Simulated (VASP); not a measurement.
SiWSN2:

```xyz
5
Lattice="3.9753 0.0000 0.0000 0.0000 3.9753 0.0000 0.0000 0.0000 3.9753" Properties=species:S:1:pos:R:3 pbc="T T T"
Si    0.0000    0.0000    0.0000
W     1.9877    1.9877    1.9877
S     0.0000    0.0000    1.9877
N     1.9877    0.0000    0.0000
N     0.0000    1.9877    0.0000
```

* Program: VASP 6.6.1
* Task: relaxation of cell and atoms
* Functional: PBE
* Potentials or basis: VASP PAW PBE potentials, release 64 (Si, W_sv, S, N)
* Cutoff: 600 eV
* k mesh: 4 × 4 × 4
* Occupations: gaussian, width 0.1 eV
* Spin: no spin polarisation

At the start: pressure -13.9 GPa; volume 12.56 Å³/atom.

**Question.** Where does the relaxation end?

**Answer.** Over 7 steps the energy falls by 391.3 meV/atom and the volume is 11.40 Å³/atom (-9.3 %); space group P4/mmm (No. 123, to 0.05 Å).

Step by step:
```tsv
step	energy change (eV)	largest force (eV/Å)	pressure (GPa)	volume (Å³)
1	0.0000	0.0000	-13.93	62.82
2	-1.6054	0.0000	23.36	52.46
3	-1.8910	0.0000	7.09	54.97
4	-1.9407	0.0000	-4.12	58.27
5	-1.9547	0.0000	-0.76	57.16
6	-1.9562	0.0000	0.44	56.95
7	-1.9565	0.0000	0.11	57.01
```

Final structure:
```cif
data_structure
_symmetry_space_group_name_H-M 'P 1'
_symmetry_Int_Tables_number 1
_cell_length_a 3.5986
_cell_length_b 3.5986
_cell_length_c 4.4022
_cell_angle_alpha 90.000
_cell_angle_beta 90.000
_cell_angle_gamma 90.000
_cell_volume 57.01
loop_
_atom_site_label
_atom_site_type_symbol
_atom_site_fract_x
_atom_site_fract_y
_atom_site_fract_z
_atom_site_occupancy
Si1 Si 0.00000 0.00000 0.00000 1
W1 W 0.50000 0.50000 0.50000 1
S1 S 0.00000 0.00000 0.50000 1
N1 N 0.50000 0.00000 0.00000 1
N2 N 0.00000 0.50000 0.00000 1
```

Caveat: the k points lie up to 0.44 Å⁻¹ apart in the final cell.

Time and hardware: the PBE cell relaxation behind this (5 atoms in its input) took 60 s on one MPI rank of AMD EPYC 9R45 (Zen 5). Command: `mpirun -np 1 vasp_std > vasp.out`. The host was shared with other jobs, which can slow a run.

A second look at the settings:

The output of the VASP run above holds a warning:

```
Your highest band is occupied at some k-points! Unless you are
performing a calculation for an insulator or semiconductor, without
unoccupied bands, you have included TOO FEW BANDS!! Please increase
the parameter NBANDS in file INCAR to ensure that the highest band
is unoccupied at all k-points. It is always recommended to include
a few unoccupied bands to accelerate the convergence of
molecular-dynamics runs (even for insulators or semiconductors),
since the presence of unoccupied bands improves wavefunction
prediction and helps to suppress 'band-crossings'.
```

With 21 bands the highest one wasn't always empty. A run without an empty band can't tell whether further states should be occupied, and if they should, its results are off.

So the calculation was run again with this line in the INCAR, all else as before:

```
NBANDS = 30
```

The warning no longer appears.

|  | first run | second run |
| --- | --- | --- |
| relaxed volume per atom (Å³) | 11.40 | 11.40 |
| relaxed length of the first cell vector (Å) | 3.599 | 3.598 |
| relaxed length of the third cell vector (Å) | 4.402 | 4.403 |

Here the values hardly move, which could only be known by checking.

Both runs used VASP 6.6.1, the later one in a build with local bug fixes. The second took 121 s on one core of an Intel Xeon Platinum 8259CL, on a shared host.
